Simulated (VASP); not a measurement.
# Eu3Ag (Pm-3m) in VASP: further runs

Runs on Eu3Ag. Level: LDA. Tasks: single point.

Program: VASP 6.6.1. These are calculated values, not measurements. Logs are shortened: lines on timing, memory, paths and dates and some standing lists are left out, and cuts for length are marked.

## Step 1: The cell of the first run

It takes space group Pm-3m (No. 221, cubic). Conventional cell: a = 4.853 Å, b = 4.853 Å, c = 4.853 Å, α = 90.00°, β = 90.00°, γ = 90.00°. Eu (site symmetry 4/mmm) has 8 Eu at 3.43 Å and 4 Ag at 3.43 Å within 4.5 Å. Within 4.5 Å of Ag (site symmetry m-3m) lie 12 Eu at 3.43 Å.

## Step 2: Single point, LDA, collinear spin, ferromagnetic start (28.58 Å³/atom)

The input, INCAR:

```
SYSTEM = Eu3Ag
PREC = Accurate
ENCUT = 520
EDIFF = 1E-6
ISMEAR = -1
SIGMA = 0.08
LREAL = .FALSE.
LASPH = .TRUE.
NELM = 150
ALGO = Normal
ISIF = 2
LWAVE = .FALSE.
LCHARG = .TRUE.
ISPIN = 2
MAGMOM = 7 7 7 0
LORBIT = 11
LMAXMIX = 6
GGA = CA
LELF = .TRUE.
LVHAR = .TRUE.
NBANDS = 43
```

The input, KPOINTS:

```
Automatic mesh
0
G
  6 6 6
  0 0 0
```

The input, POSCAR:

```
Eu3Ag
1.0
    4.8534942811      0.0000000000      0.0000000000
    0.0000000000      4.8534942811      0.0000000000
    0.0000000000      0.0000000000      4.8534942811
Eu Ag
3 1
Direct
    0.0000000000      0.5000000000      0.5000000000
    0.5000000000      0.0000000000      0.5000000000
    0.5000000000      0.5000000000      0.0000000000
    0.0000000000      0.0000000000      0.0000000000
```

Potentials or basis: VASP PAW PBE potentials, release 64 (Eu, Ag).

Launch:

```bash
cat potpaw_PBE.64/Eu/POTCAR potpaw_PBE.64/Ag/POTCAR > POTCAR
mpirun -np 1 vasp_std > vasp.out
```

OUTCAR:

```text
SYSTEM = Eu3Ag
   PREC = Accurate
   ENCUT = 520
   EDIFF = 1E-6
   ISMEAR = -1
   LREAL = .FALSE.
   LASPH = .TRUE.
   NELM = 150
   ISIF = 2
   ISPIN = 2
   LORBIT = 11
   GGA = CA

 ion  position               nearest neighbor table
   1  0.000  0.500  0.500-   2 3.43   3 3.43   4 3.43   3 3.43   4 3.43   2 3.43   4 3.43   4 3.43
                             2 3.43   3 3.43   3 3.43   2 3.43
   2  0.500  0.000  0.500-   1 3.43   3 3.43   4 3.43   3 3.43   4 3.43   1 3.43   3 3.43   3 3.43
                             1 3.43   4 3.43   4 3.43   1 3.43
   3  0.500  0.500  0.000-   1 3.43   2 3.43   4 3.43   1 3.43   2 3.43   2 3.43   4 3.43   2 3.43
                             1 3.43   4 3.43   1 3.43   4 3.43
   4  0.000  0.000  0.000-   1 3.43   2 3.43   3 3.43   1 3.43   2 3.43   1 3.43   3 3.43   1 3.43
                             2 3.43   3 3.43   2 3.43   3 3.43

  LATTYP: Found a simple cubic cell.
 ALAT       =     4.8534942811

  Lattice vectors:

 A1 = (   4.8534942811,   0.0000000000,   0.0000000000)
 A2 = (   0.0000000000,   4.8534942811,   0.0000000000)
 A3 = (   0.0000000000,   0.0000000000,   4.8534942811)

Analysis of symmetry for initial positions (statically):
=====================================================================
 Subroutine PRICEL returns:
 Original cell was already a primitive cell.

 Routine SETGRP: Setting up the symmetry group for a
 simple cubic supercell.

 Subroutine GETGRP returns: Found 48 space group operations
 (whereof 48 operations were pure point group operations)
 out of a pool of 48 trial point group operations.

The static configuration has the point symmetry O_h .

Analysis of symmetry for dynamics (positions and initial velocities):
=====================================================================
 Subroutine PRICEL returns:
 Original cell was already a primitive cell.

 Routine SETGRP: Setting up the symmetry group for a
 simple cubic supercell.

 Subroutine GETGRP returns: Found 48 space group operations
 (whereof 48 operations were pure point group operations)
 out of a pool of 48 trial point group operations.

The dynamic configuration has the point symmetry O_h .

Analysis of structural, dynamic, and magnetic symmetry:
=====================================================================
 Subroutine PRICEL returns:
 Original cell was already a primitive cell.

 Routine SETGRP: Setting up the symmetry group for a
 simple cubic supercell.

 Subroutine GETGRP returns: Found 48 space group operations
 (whereof 48 operations were pure point group operations)
 out of a pool of 48 trial point group operations.

The overall configuration has the point symmetry O_h .

 Subroutine INISYM returns: Found 48 space group operations
 (whereof 48 operations are pure point group operations),
 and found     1 'primitive' translations

----------------------------------------------------------------------------------------

                                     Primitive cell

  volume of cell :     114.3309

  direct lattice vectors                    reciprocal lattice vectors
     4.853494281  0.000000000  0.000000000     0.206037123  0.000000000  0.000000000
     0.000000000  4.853494281  0.000000000     0.000000000  0.206037123  0.000000000
     0.000000000  0.000000000  4.853494281     0.000000000  0.000000000  0.206037123

  length of vectors
     4.853494281  4.853494281  4.853494281     0.206037123  0.206037123  0.206037123

  position of ions in fractional coordinates (direct lattice)
     0.000000000  0.500000000  0.500000000
     0.500000000  0.000000000  0.500000000
     0.500000000  0.500000000  0.000000000
     0.000000000  0.000000000  0.000000000

  ion indices of the primitive-cell ions
   primitive index   ion index
                 1           1
                 2           2
                 3           3
                 4           4

----------------------------------------------------------------------------------------

 KPOINTS: Automatic mesh

Automatic generation of k-mesh.
 Grid dimensions read from file:
 generate k-points for:    6    6    6

 Generating k-lattice:

  Cartesian coordinates                     Fractional coordinates (reciprocal lattice)
     0.034339521  0.000000000  0.000000000     0.166666667  0.000000000  0.000000000
     0.000000000  0.034339521  0.000000000     0.000000000  0.166666667  0.000000000
     0.000000000  0.000000000  0.034339521     0.000000000  0.000000000  0.166666667

  Length of vectors
     0.034339521  0.034339521  0.034339521

  Shift w.r.t. Gamma in fractional coordinates (k-lattice)
     0.000000000  0.000000000  0.000000000

 Subroutine IBZKPT returns following result:
 ===========================================

 Found     20 irreducible k-points:

 Following reciprocal coordinates:
            Coordinates               Weight
  0.000000  0.000000  0.000000      1.000000
  0.166667  0.000000  0.000000      6.000000
  0.333333  0.000000  0.000000      6.000000
  0.500000  0.000000  0.000000      3.000000
  0.166667  0.166667  0.000000     12.000000
  0.333333  0.166667  0.000000     24.000000
[... 12 lines left out ...]
  0.500000  0.500000  0.333333      6.000000
  0.500000  0.500000  0.500000      1.000000
   k-points           NKPTS =     20   k-points in BZ     NKDIM =     20   number of bands    NBANDS=     43
   number of dos      NEDOS =    301   number of ions     NIONS =      4
   total plane-waves  NPLWV =  46656
   dimension x,y,z NGX =    36 NGY =   36 NGZ =   36
   dimension x,y,z NGXF=    72 NGYF=   72 NGZF=   72
   ions per type =               3   1
   NGX,Y,Z   is equivalent  to a cutoff of  12.33, 12.33, 12.33 a.u.
   NGXF,Y,Z  is equivalent  to a cutoff of  24.66, 24.66, 24.66 a.u.
 SYSTEM =  Eu3Ag
   PREC   = accura    normal or accurate (medium, high low for compatibility)
   ISTART =      0    job   : 0-new  1-cont  2-samecut
   ICHARG =      2    charge: 1-file 2-atom 10-const
   ISPIN  =      2    spin polarized calculation?
   LNONCOLLINEAR =      F non collinear calculations
   LSORBIT =      F    spin-orbit coupling
   LASPH  =      T    aspherical Exc in radial PAW
   ENCUT  =  520.0 eV  38.22 Ry    6.18 a.u.   9.02  9.02  9.02*2*pi/ulx,y,z
   NELM   =    150;   NELMIN=  2; NELMDL= -5     # of ELM steps
   EDIFF  = 0.1E-05   stopping-criterion for ELM
   LREAL  =      F    real-space projection
   EDIFFG = 0.1E-04   stopping-criterion for IOM
   NSW    =      0    number of steps for IOM
   IBRION =     -1    ionic relax: 0-MD 1-quasi-New 2-CG
   NFREE  =      0    steps in history (QN), initial steepest desc. (CG)
   ISIF   =      2    stress and relaxation
   ISYM   =      2    0-nonsym 1-usesym 2-fastsym
   POTIM  = 0.5000    time-step for ionic-motion
   TEBEG  =    0.0;   TEEND  =   0.0 temperature during run
   PSTRESS=    0.0 pullay stress
   NELECT =      62.0000    total number of electrons
   NUPDOWN=      -1.0000    fix difference up-down
   EMIN   =  10.00;   EMAX   =-10.00  energy-range for DOS
   EFERMI =   0.00;   METHOD = LEGACY
   ISMEAR =    -1;   SIGMA  =   0.08  broadening in eV -4-tet -1-fermi 0-gaus
   EFERMI_NEDOS =   21; number of points for ismear=-14 and -15
   IALGO  =     38    algorithm
   IMIX   =      4    mixing-type and parameters
     AMIX     =   0.40;   BMIX     =  1.00
     AMIX_MAG =   1.60;   BMIX_MAG =  1.00
  volume/ion in A,a.u.               =      28.58       192.89
  Fermi-wavevector in a.u.,A,eV,Ry     =   1.335009  2.522801 24.248971  1.782249
  Thomas-Fermi vector in A             =   2.463746
   LORBIT       =     11    0 simple, 1 ext, 2 COOP (PROOUT), +10 PAW based schemes
   GGA     = CA    functional components
   LHFCALC =     F    Hartree Fock is set to
   AEXX    =    0.0000 exact exchange contribution
   IVDW    =     0    specifies the selected vdW correction
   LEPSILON=     F    determine dielectric tensor
   LRPA    =     F    only Hartree local field effects (RPA)
 spin polarized calculation
  energy-cutoff  :      520.00
  volume of cell :      114.33
 maximum number of plane-waves:      3112
   NGX = 19   NGY = 19   NGZ = 19

 number of electron      61.9999987 magnetization      22.0902283

 Free energy of the ion-electron system (eV)
  ---------------------------------------------------
  ext. energy  EPLUGINS =         0.00000000
  ---------------------------------------------------
  free energy    TOTEN  =       -38.39195699 eV

  energy without entropy =      -38.27645634  energy(sigma->0) =      -38.33420667

 E-fermi :   3.6558     XC(G=0): -10.5962

 val. band max:        3.6174782571   @ k =   0.5000   0.5000   0.3333
 cond. band min:       3.6848927154   @ k =   0.5000   0.5000   0.0000
 fundamental gap:      0.0674144583
 Fermi energy:         3.6558399424

 spin component 1

 k-point     1 :       0.0000    0.0000    0.0000
  band No.  band energies     occupation
      1     -37.6601      1.00000
      2     -37.4903      1.00000
      3     -37.4903      1.00000
      4     -17.0142      1.00000
      5     -17.0142      1.00000
      6     -17.0142      1.00000
[... 909 lines left out ...]
     42       3.3303      0.98320
     43       4.7572      0.00000
 Fermi energy:         3.6558399424

 spin component 2

 k-point     1 :       0.0000    0.0000    0.0000
  band No.  band energies     occupation
      1     -34.8321      1.00000
      2     -34.6284      1.00000
      3     -34.6284      1.00000
      4     -14.9240      1.00000
      5     -14.9240      1.00000
      6     -14.9240      1.00000
[... 909 lines left out ...]
     42       7.7480      0.00000
     43       7.7586      0.00000

------------------------ aborting loop because EDIFF is reached ----------------------------------------

  FORCE on cell =-STRESS in cart. coord.  units (eV):
  Direction    XX          YY          ZZ          XY          YZ          ZX
  --------------------------------------------------------------------------------------
  -------------------------------------------------------------------------------------
  Total       -0.8486541     -0.8486541     -0.8486541      0.0000000     -0.0000000     -0.0000000
  in kB      -11.8926249    -11.8926249    -11.8926249      0.0000000     -0.0000000     -0.0000000
  external PRESSURE =     -11.8926249 kB  Pullay stress =       0.0000000 kB

 VOLUME and BASIS-vectors are now :
 -----------------------------------------------------------------------------
  energy-cutoff  :      520.00
  volume of cell :      114.33
      direct lattice vectors                 reciprocal lattice vectors
     4.853494281  0.000000000  0.000000000     0.206037123  0.000000000  0.000000000
     0.000000000  4.853494281  0.000000000     0.000000000  0.206037123  0.000000000
     0.000000000  0.000000000  4.853494281     0.000000000  0.000000000  0.206037123

 POSITION                                       TOTAL-FORCE (eV/Angst)
 -----------------------------------------------------------------------------------
      0.00000      2.42675      2.42675         0.000000      0.000000      0.000000
      2.42675      0.00000      2.42675         0.000000      0.000000      0.000000
      2.42675      2.42675      0.00000         0.000000      0.000000      0.000000
      0.00000      0.00000      0.00000         0.000000      0.000000      0.000000
 -----------------------------------------------------------------------------------
    total drift:                               -0.000000      0.000000      0.000000

  FREE ENERGIE OF THE ION-ELECTRON SYSTEM (eV)
  ---------------------------------------------------
  free  energy   TOTEN  =       -38.3919569924 eV

  energy  without entropy=      -38.2764563439  energy(sigma->0) =      -38.33420667

 total charge

# of ion       s       p       d       f       tot
--------------------------------------------------
    1        2.085   5.642   0.458   6.570  14.755
    2        2.085   5.642   0.458   6.570  14.755
    3        2.085   5.642   0.458   6.570  14.755
    4        0.529   0.245   9.059   0.000   9.832
--------------------------------------------------
tot          6.786  17.170  10.432  19.711  54.099

 magnetization (x)

# of ion       s       p       d       f       tot
--------------------------------------------------
    1        0.009  -0.064   0.223   6.558   6.726
    2        0.009  -0.064   0.223   6.558   6.726
    3        0.009  -0.064   0.223   6.558   6.726
    4       -0.018   0.051   0.015   0.000   0.048
--------------------------------------------------
tot          0.009  -0.141   0.683  19.675  20.227
```

Run time: 6.2 min. Hardware: 1 thread of AMD EPYC 9R45 (Zen 5), shared host; peak memory 0.28 GiB.

What came out:

```yaml
Free_energy: -38.3920 eV
Pressure: -1.2 GPa
Net_moment: 22.09 μB per cell
Site_moments: Eu +6.73; Ag +0.05 μB
Valence_electrons_inside_the_program's_atomic_spheres: Eu 14.76; Ag 9.83
```

Levels at points of the mesh, in eV from the Fermi level:
Spin up:
```csv
k point,band 38,band 39,band 40,band 41,band 42,band 43
"(0.00, 0.00, 0.00)",-0.37,-0.37,-0.37,-0.33,-0.33,-0.33
"(0.50, 0.00, 0.00)",-0.44,-0.41,-0.41,-0.40,0.14,0.14
"(0.50, 0.50, 0.00)",-0.41,-0.40,-0.38,-0.37,-0.05,0.03
"(0.50, 0.50, 0.50)",-0.39,-0.37,-0.37,-0.37,-0.33,1.10
```
Spin down:
| k point | band 16 | band 17 | band 18 | band 19 | band 20 | band 21 | band 22 | band 23 | band 24 | band 25 |
| --- | --- | --- | --- | --- | --- | --- | --- | --- | --- | --- |
| (0.00, 0.00, 0.00) | -4.59 | -4.59 | -4.59 | -1.98 | 0.55 | 0.55 | 0.66 | 0.66 | 0.66 | 2.67 |
| (0.50, 0.00, 0.00) | -4.44 | -4.44 | -2.79 | -2.15 | -0.47 | 0.71 | 0.71 | 0.78 | 2.03 | 2.59 |
| (0.50, 0.50, 0.00) | -4.45 | -4.35 | -2.25 | -0.78 | -0.78 | 0.18 | 0.68 | 1.25 | 1.25 | 1.68 |
| (0.50, 0.50, 0.50) | -4.40 | -4.40 | -3.14 | -0.20 | -0.20 | -0.20 | 1.50 | 1.50 | 1.50 | 2.73 |

Caveat: the highest band isn't always empty, so the run may have too few bands; the PAW data sets were made with another functional, which shifts forces and pressure a little; spin-orbit coupling is left out, which moves the levels of the heavy elements; semilocal functionals describe open f shells poorly, which spoils levels, moments and volumes.

## Step 3: Single point, LDA, collinear spin, ferromagnetic start (21.94 Å³/atom)

This run uses another cell than the first one, of 21.94 Å³/atom.

The input, INCAR:

```
SYSTEM = Eu3Ag
PREC = Accurate
ENCUT = 520
EDIFF = 1E-7
ISMEAR = -1
SIGMA = 0.08
LREAL = .FALSE.
LASPH = .TRUE.
NELM = 150
ALGO = Normal
ISIF = 2
LWAVE = .FALSE.
LCHARG = .FALSE.
ISPIN = 2
MAGMOM = 7 7 7 0
LORBIT = 11
LMAXMIX = 6
GGA = CA
NBANDS = 43
```

KPOINTS is that of step 2.

The input, POSCAR:

```
Eu3Ag
1.0
    4.4436142450      0.0000000000      0.0000000000
    0.0000000000      4.4436142450      0.0000000000
    0.0000000000      0.0000000000      4.4436142450
Eu Ag
3 1
Direct
    0.0000000000      0.5000000000      0.5000000000
    0.5000000000      0.0000000000      0.5000000000
    0.5000000000      0.5000000000      0.0000000000
    0.0000000000      0.0000000000      0.0000000000
```

Potentials or basis: VASP PAW PBE potentials, release 64 (Eu, Ag).

Launch:

```bash
cat potpaw_PBE.64/Eu/POTCAR potpaw_PBE.64/Ag/POTCAR > POTCAR
mpirun -np 1 vasp_std > vasp.out
```

It took 10 min on 1 thread of Intel Xeon Platinum 8488C (Sapphire Rapids), shared host; peak memory 0.27 GiB.

It converged, with:

```
Free energy                                           : -37.6946 eV
Pressure                                              : 12.3 GPa
Net moment                                            : 21.72 μB per cell
Site moments                                          : Eu +6.70; Ag +0.08 μB
Valence electrons inside the program's atomic spheres : Eu 14.93; Ag 10.02
```

Levels at points of the mesh, in eV from the Fermi level:
Spin up:
```tsv
k point	band 39	band 40	band 41	band 42	band 43
(0.00, 0.00, 0.00)	-0.45	-0.45	-0.39	-0.39	-0.39
(0.50, 0.00, 0.00)	-0.46	-0.46	-0.45	0.02	0.17
(0.50, 0.50, 0.00)	-0.44	-0.41	-0.39	-0.06	0.64
(0.50, 0.50, 0.50)	-0.40	-0.40	-0.40	-0.32	1.79
```
Spin down:
```
           k point  band 18  band 19  band 20  band 21  band 22  band 23
(0.00, 0.00, 0.00)    -5.23    -2.75     0.34     0.34     0.34     0.57
(0.50, 0.00, 0.00)    -2.73    -2.22    -0.74     0.30     0.61     0.61
(0.50, 0.50, 0.00)    -2.37    -0.40    -0.38    -0.38     0.95     0.95
(0.50, 0.50, 0.50)    -4.11    -0.11    -0.11    -0.11     2.16     2.16
```

Caveat: the highest band isn't always empty, so the run may have too few bands; the cell stands under pressure; the PAW data sets were made with another functional, which shifts forces and pressure a little; spin-orbit coupling is left out, which moves the levels of the heavy elements; semilocal functionals describe open f shells poorly, which spoils levels, moments and volumes.

Follow-up:

The output of the VASP runs behind these results holds a warning:

```
Your highest band is occupied at some k-points! Unless you are
performing a calculation for an insulator or semiconductor, without
unoccupied bands, you have included TOO FEW BANDS!! Please increase
the parameter NBANDS in file INCAR to ensure that the highest band
is unoccupied at all k-points. It is always recommended to include
a few unoccupied bands to accelerate the convergence of
molecular-dynamics runs (even for insulators or semiconductors),
since the presence of unoccupied bands improves wavefunction
prediction and helps to suppress 'band-crossings'.
```

With so few bands the highest one wasn't always empty. A run without an empty band can't tell whether further states should be occupied, and if they should, its results are off.

The runs in the next table were repeated with the change shown and all else as before. The warning no longer appears.

| run | change | quantity | first run | second run |
| --- | --- | --- | --- | --- |
| Eu3Ag, LDA, 6×6×6 mesh, input cell of 21.94 Å³ per atom | NBANDS 43 → 61 | size of the cell's net moment (μB) | 21.72 | 21.78 |
| Eu3Ag, LDA, 6×6×6 mesh, input cell of 28.58 Å³ per atom | NBANDS 43 → 61 | size of the cell's net moment (μB) | 22.09 | 22.14 |

As far as this setting goes, the second runs' values are the better ones. The other settings and the input cells are as before, and weren't tested. What the text above works out from the first values needs another look.

All runs used VASP 6.6.1, the later ones in a build with local bug fixes that don't change this comparison. The second runs took 281 s to 5.6 min each on one core of an Intel Xeon, on a shared host.
